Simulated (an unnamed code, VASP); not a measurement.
# One calculation of ZrBr, two programs

Contents of INCAR:

```
PREC = Accurate ; ENCUT = 500
EDIFF = 1E-7 ; ISMEAR = 0
SIGMA = 0.1 ; LREAL = False
LASPH = True ; NELM = 120
ALGO = Normal ; ISIF = 3
LWAVE = False ; LCHARG = False
GGA = PE ; IBRION = 2
NSW = 90 ; EDIFFG = -0.04
GGA_COMPAT = False ; NELMIN = 4
```

The input KPOINTS:

```
Automatic mesh
0
Gamma
  6 6 6
```

Contents of POSCAR:

```
ZrBr
1.0
    0.0000000000      2.9996526400      4.2364027100
    2.3340363000      0.0000000000      4.2364027100
    2.3340363000      2.9996526400      0.0000000000
Zr Br
1 1
Direct
    0.0000000000      0.0000000000      0.0000000000
    0.5000000000      0.5000000000      0.5000000000
```

Input for the unnamed code:

```yaml
crystal:
  lattice:
    - [0.0, 2.99965264, 4.23640271]
    - [2.3340363, 0.0, 4.23640271]
    - [2.3340363, 2.99965264, 0.0]
  atoms:
    - { symbol: Zr, position: [0.0, 0.0, 0.0] }
    - { symbol: Br, position: [0.5, 0.5, 0.5] }
basis:
  ecutwfc: 420
kpoints:
  mp_grid: { grid: [6, 6, 6] }
hamiltonian:
  xc: pbe
scf:
  occupations: { method: gaussian, width: 0.1 }
  lower_state_search: "off"
output:
  forces: true
  stress: true
  eigenvalues: true
relax:
  adjacent_minimum: "off"
  f_tol: 0.04
  max_steps: 70
  cell: { stress_tol: 0.4 }
```

Alike in both runs: task relaxation of cell and atoms; functional PBE; k mesh 6 × 6 × 6; occupations gaussian, width 0.1 eV; no spin polarisation.

```csv
,VASP,unnamed code
version,VASP 6.6.1,unnamed code
potentials or method,"VASP PAW PBE potentials, release 64 (Zr_sv, Br)","scalar-relativistic, plane waves, PAW"
plane-wave cutoff (eV),500,420
valence electrons in the cell,19,19
```

|  | VASP | unnamed code | unnamed code less VASP |
| --- | --- | --- | --- |
| gap on the k mesh at the Fermi level, each at its own relaxed structure (eV) | none | none | - |
| relaxed volume (Å³/atom) | 21.64 | 21.64 | +0.003 |
| relaxed length of the cell vector where the two differ most in proportion (Å) | 3.943 | 3.941 | -0.0015 |

A gap of «none» marks a metal or a gap that the smearing closes.

Noted on VASP's run: the volume moved by over 15 %; the highest band isn't always empty, so the run may have too few bands.

How long it took:

- unnamed code: 17 s of wall time on 1 thread of an Intel Xeon 6975P-C (Granite Rapids), started by `dft run input.yaml --threads 1 --pin off --max-ram 2560MiB --backend cpu --events-out ev --progress --plain --runs-dir out`.

Each time is that of a single run on a host shared with other jobs, which can slow it. The unnamed code's time covers its whole relaxation, of 14 steps. The unnamed code was a development build. These times show the scale of the cost.

Refining the calculation:

The output of the VASP run above holds a warning:

```
Your highest band is occupied at some k-points! Unless you are
performing a calculation for an insulator or semiconductor, without
unoccupied bands, you have included TOO FEW BANDS!! Please increase
the parameter NBANDS in file INCAR to ensure that the highest band
is unoccupied at all k-points. It is always recommended to include
a few unoccupied bands to accelerate the convergence of
molecular-dynamics runs (even for insulators or semiconductors),
since the presence of unoccupied bands improves wavefunction
prediction and helps to suppress 'band-crossings'.
```

With 13 bands the highest one wasn't always empty. A run without an empty band can't tell whether further states should be occupied, and if they should, its results are off.

The run was repeated with this line in the INCAR, all else as before:

```
NBANDS = 19
```

The warning no longer appears.

|  | first run | second run |
| --- | --- | --- |
| energy per atom, σ → 0 (eV) | -4.9770 | -4.9813 |
| relaxed volume per atom (Å³) | 21.64 | 21.67 |
| relaxed length of the second cell vector (Å) | 3.943 | 3.942 |

With the change the energy per atom falls by 0.0043 eV. As far as this setting goes, the second run's values are the better ones. But the second run ends far from its input cell, whose plane waves it kept, so it should be relaxed again from there. The other settings and the input cell are as before, and weren't tested.

Both runs used VASP 6.6.1, the later one in a build with local bug fixes that don't change this comparison.
